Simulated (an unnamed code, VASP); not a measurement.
# NaLiICl in two plane-wave programs, part 2 of 2

Wanted: the spread between two codes on one cell, functional and k mesh. The cell is taken from a series of runs on this material, whose earlier steps may have relaxed, scaled, displaced or heated it; both programs get it as it stands.

VASP 6.6.1 and the unnamed code.

So far: The starting structure; the unnamed code: G0W0 gap, LDA; VASP: G0W0 gap, LDA.

**3. VASP: G0W0 gap, LDA (continued)**

Level of this step: G0W0 on LDA; plane waves and PAW (Na_sv_GW, Li_sv_GW, I_GW, Cl_GW) (VASP).

Numbers of over 12 decimals in the logs are rounded to 6 here.

OUTCAR, selected parts (step 3):

```text
ion  position               nearest neighbor table
   1  0.500  0.500  0.500-   3 3.11   3 3.11
   2  0.000  0.000  0.000-
   3  0.500  0.500  0.000-   1 3.11   1 3.11
   4  0.000  0.000  0.500-

  LATTYP: Found a simple tetragonal cell.
 ALAT       =     4.0916360000
 C/A-ratio  =     1.5190363952

 Subroutine GETGRP returns: Found 16 space group operations
 (whereof 16 operations were pure point group operations)

The static configuration has the point symmetry D_4h.

 Found      6 irreducible k-points:

   k-points           NKPTS =      6   k-points in BZ     NKDIM =      8   number of bands    NBANDS=     81

   dimension x,y,z NGX =    30 NGY =   30 NGZ =   48
   dimension x,y,z NGXF=    60 NGYF=   60 NGZF=   96

   ENCUT  =  460.0 eV  33.81 Ry    5.81 a.u.   7.16  7.16 10.87*2*pi/ulx,y,z

   NELECT =      26.0000    total number of electrons

  energy-cutoff  :      460.00
  volume of cell :      104.05
      direct lattice vectors                 reciprocal lattice vectors
     4.091636000  0.000000000  0.000000000     0.244401017  0.000000000  0.000000000
     0.000000000  4.091636000  0.000000000     0.000000000  0.244401017  0.000000000
     0.000000000  0.000000000  6.215344000     0.000000000  0.000000000  0.160892140

 k-points in reciprocal lattice and weights: Automatic mesh
   0.00000000  0.00000000  0.00000000       0.125
   0.50000000  0.00000000  0.00000000       0.250
   0.50000000  0.50000000  0.00000000       0.125
   0.00000000  0.00000000  0.50000000       0.125
   0.50000000  0.00000000  0.50000000       0.250
   0.50000000  0.50000000  0.50000000       0.125

 E-fermi :   2.4577

 QP shifts <psi_nk| G(iteration)W_0 |psi_nk>: iteration 1
 for sc-GW calculations column KS-energies equals QP-energies in previous step
 and V_xc(KS)=  KS-energies - (<T + V_ion + V_H > + <T+V_H+V_ion>^1  + <V_x>^1)
 k-point   1 :       0.0000    0.0000    0.0000
  band No.  KS-energies  QP-energies   sigma(KS)   V_xc(KS)     V^pw_x(r,r')   Z            occupation Imag(sigma)
    ...
     10      -0.6327      -1.6911     -14.7906     -13.3943     -17.7890       0.7580       2.0000       0.2157
     11       0.2195      -0.6043     -14.0646     -13.0073     -16.4361       0.7791       2.0000       0.1711
     12       0.2622      -0.6457     -13.1131     -11.9561     -15.3043       0.7848       2.0000       0.1676
     13       0.2622      -0.6457     -13.1131     -11.9561     -15.3043       0.7848       2.0000       0.1676
     14       4.3367       5.5019      -6.9244      -8.3610      -3.7718       0.8111       0.0000      -0.1566
     15       5.7211       6.9299      -7.0280      -8.5326      -3.7771       0.8034       0.0000      -0.1694
     16       6.6595       7.6985      -6.2245      -7.5157      -2.9448       0.8046       0.0000      -0.1716
     17       9.2572      10.4979      -7.2915      -8.9073      -3.4537       0.7678       0.0000      -0.2869
    ...

 k-point   2 :       0.5000    0.0000    0.0000
  band No.  KS-energies  QP-energies   sigma(KS)   V_xc(KS)     V^pw_x(r,r')   Z            occupation Imag(sigma)
    ...
     10      -1.0195      -2.0393     -14.2877     -12.9383     -17.2646       0.7557       2.0000       0.2257
     11      -0.5932      -1.5454     -12.0053     -10.7960     -14.0242       0.7875       2.0000       0.1702
     12      -0.4472      -1.4847     -15.4570     -14.0848     -18.6104       0.7561       2.0000       0.2169
     13       0.5744      -0.3076     -12.7231     -11.6049     -14.7811       0.7888       2.0000       0.1607
     14       6.2011       7.4626      -6.6097      -8.1914      -3.2495       0.7976       0.0000      -0.1795
     15       6.7913       7.8673      -7.2693      -8.6251      -4.0543       0.7937       0.0000      -0.1841
     16       7.3887       8.6434      -6.5786      -8.1593      -3.1703       0.7938       0.0000      -0.1903
     17       7.4990       8.6862      -6.9566      -8.4442      -3.5498       0.7981       0.0000      -0.1980
    ...

 k-point   3 :       0.5000    0.5000    0.0000
  band No.  KS-energies  QP-energies   sigma(KS)   V_xc(KS)     V^pw_x(r,r')   Z            occupation Imag(sigma)
    ...
     10      -0.9113      -1.9558     -14.1008     -12.7372     -16.8157       0.7659       2.0000       0.2038
     11      -0.9113      -1.9558     -14.1008     -12.7372     -16.8157       0.7659       2.0000       0.2038
     12      -0.7964      -1.8098     -14.7216     -13.3862     -17.7390       0.7589       2.0000       0.2194
     13      -0.1880      -1.1027     -12.3443     -11.1841     -14.3651       0.7883       2.0000       0.1637
     14       5.0277       5.9768      -6.9976      -8.1830      -3.8327       0.8006       0.0000      -0.1627
     15       6.2535       7.6631      -6.9637      -8.6976      -3.8387       0.8130       0.0000      -0.1595
     16       6.5510       7.4818      -6.0353      -7.1857      -2.9037       0.8092       0.0000      -0.1617
     17       6.5510       7.4818      -6.0353      -7.1857      -2.9037       0.8092       0.0000      -0.1617
    ...

 k-point   4 :       0.0000    0.0000    0.5000
  band No.  KS-energies  QP-energies   sigma(KS)   V_xc(KS)     V^pw_x(r,r')   Z            occupation Imag(sigma)
    ...
     10      -0.5031      -1.5484     -15.4416     -14.0611     -18.5883       0.7572       2.0000       0.2177
     11      -0.5031      -1.5484     -15.4416     -14.0611     -18.5883       0.7572       2.0000       0.2177
     12       0.0864      -0.8421     -12.3721     -11.1915     -14.4080       0.7864       2.0000       0.1655
     13       0.0864      -0.8421     -12.3721     -11.1915     -14.4080       0.7864       2.0000       0.1655
     14       5.9679       7.2109      -7.7037      -9.2735      -4.3725       0.7919       0.0000      -0.1847
     15       6.4173       7.7450      -7.5937      -9.2517      -4.3035       0.8008       0.0000      -0.1830
     16       7.0755       8.1225      -6.4133      -7.7242      -3.0537       0.7987       0.0000      -0.1814
     17       7.8306       9.0324      -6.2991      -7.8130      -2.7736       0.7939       0.0000      -0.2108
    ...

[... 2 further parts left out ...]
```

**4. Differences**

Known differences besides the potentials themselves: the two LDA forms differ slightly; fixed occupations in the unnamed code, narrow Gaussian smearing in VASP; the data sets hold 36 valence electrons in the unnamed code (on its default PAW (the set named soft_2) files) and 26 in VASP; the cutoff is 420 eV in the unnamed code and 460 eV in VASP; VASP's log shows a relativistic correction to its local exchange, the unnamed code's none; the unnamed code integrates over frequency by contour deformation, VASP on a grid of NOMEGA points; the unnamed code's G0W0 levels solve the quasiparticle equation, VASP's are linearised. Total energies have different zeros and are not compared.

Compared:

```csv
quantity,unnamed code,VASP,difference
G0W0 gap on the mesh (eV),5.66,5.81,-0.15
Kohn-Sham gap under it (eV),3.75,3.76,-0.01
```

**5. Results**

* difference in G0W0 gap on the mesh (G0W0 gap, LDA): -0.15 eV

What this shows: The difference in G0W0 gap on the mesh is -0.15 eV (G0W0 gap, LDA). The data sets hold unlike numbers of valence electrons (36 in the unnamed code and 26 in VASP), so part of the differences comes from the potentials. Part of the difference in the G0W0 gap can come from VASP's linearised levels. How closely two codes agree says nothing of how well the functional describes the real material.

What the underlying runs cost (G0W0, LDA, NaLiICl, 4 atoms, k-mesh 2×2×2), on shared hosts:

| program | cutoff | bands | empty bands | screening cutoff | frequencies | hardware | wall time |
| --- | --- | --- | --- | --- | --- | --- | --- |
| VASP | 460 eV | 81 | – | 114.29 eV | – | 1 × NVIDIA H100 80GB HBM3 (shared with other runs) with 1 MPI rank × 4 threads of AMD EPYC 7R13 (Zen 3) | not given |
| unnamed code | 420 eV | – | 68 | 114.3 eV | contour deformation | 4 threads of Arm Neoverse N1 | 5.6 s |

Each time is that of one step. Some steps read the files of earlier runs, which need not all be listed here.

**Going back to the frequency grid**

One setting of VASP's G0W0 run needs a second look, although the log doesn't warn of it: the frequency grid. NOMEGA = 64 has to cover frequencies up to 188 eV, and near 10 eV its points are 1.14 eV apart. A coarse grid also brings a wide broadening, because the default CSHIFT goes as OMEGAMAX/NOMEGA, and that shifts the quasiparticle levels.

The cure is more frequencies, with the end of the grid's dense part (OMEGAMAX) set by hand. CSHIFT is fixed as well, or the broadening would change with every grid. After a fresh ground state and empty bands, the GW step runs with these changes:

```diff
-NOMEGA = 64
+NOMEGA = 384
+KPAR = 2
+MAXMEM = 1400
+OMEGAMAX = 30
+CSHIFT = 0.2
```

MAXMEM only caps each rank's memory and KPAR shares the k points among the ranks. Started by `mpirun -np 6 vasp_std`, it gives these band edges in OUTCAR:

```text
 k-point   5 :       0.5000    0.0000    0.5000
  band No.  KS-energies  QP-energies   sigma(KS)   V_xc(KS)     V^pw_x(r,r')   Z            occupation Imag(sigma)
    ...
     13       0.5787      -0.2960     -12.7141     -11.6065     -14.7832       0.7898       2.0000       0.0357
    ...
 k-point   1 :       0.0000    0.0000    0.0000
  band No.  KS-energies  QP-energies   sigma(KS)   V_xc(KS)     V^pw_x(r,r')   Z            occupation Imag(sigma)
    ...
     14       4.3367       5.4798      -6.9671      -8.3610      -3.7718       0.8200       0.0000      -0.0370
```

The series that tests it:

| run | NOMEGA | OMEGAMAX (eV) | CSHIFT (eV) | spacing near 10 eV (eV) | gap (eV) |
| --- | --- | --- | --- | --- | --- |
| first run | 64 | default | default | 1.14 | 5.809 |
| the same again | 64 | default | default | 1.14 | 5.811 |
| test | 192 | 30 | 0.4 | 0.30 | 5.782 |
| test | 192 | 30 | 0.2 | 0.30 | 5.785 |
| rerun | 384 | 30 | 0.2 | 0.15 | 5.776 |

Doubling the grid from 192 to 384 points moves the gap by 9 meV. Halving the broadening from 0.4 to 0.2 eV moves it by 3 meV. That leaves about 0.02 eV of doubt from the frequency integration. The first run was on 1 × NVIDIA H100 80GB HBM3 (shared with other runs) with 1 MPI rank × 4 threads of AMD EPYC 7R13 (Zen 3), shared host. The new runs used another build of VASP 6.6.1, on 6 MPI ranks of AMD EPYC (Zen 3) in a virtual machine, shared host.

The quasiparticle gap on this mesh is 5.78 eV, not 5.81 eV: the first grid put it 0.03 eV too high. The GW correction to the starting gap is +2.02 eV in place of +2.05 eV. The smallest direct gap goes from 6.11 to 6.07 eV. Anything else that rests on VASP's first quasiparticle levels still carries the first grid's error. Convergence in the bands, the response cutoff and the k mesh is a separate matter, which this test doesn't settle.

Beside the unnamed code, whose run is unchanged:

| quantity (eV) | unnamed code | VASP, first | VASP, rerun | difference, first | difference, rerun |
| --- | --- | --- | --- | --- | --- |
| G0W0 gap | 5.66 | 5.81 | 5.78 | -0.15 | -0.12 |

The two programs' G0W0 gaps were 0.15 eV apart, and now are 0.12 eV apart. Part of the first difference came from VASP's frequency grid.

[Lines on the potential files, build, host, timing and source positions are cut from VASP's logs without a mark.]

[Logs are printed without paths, hosts, clocks, repeated set-up lines and the standing remarks that a program may print on its own settings, such as how far it seeks lower states.]

[Hosts, paths, dates, database ids (printed as entryN), source tags and the programs' standing remarks are cut or masked in the printed files.]
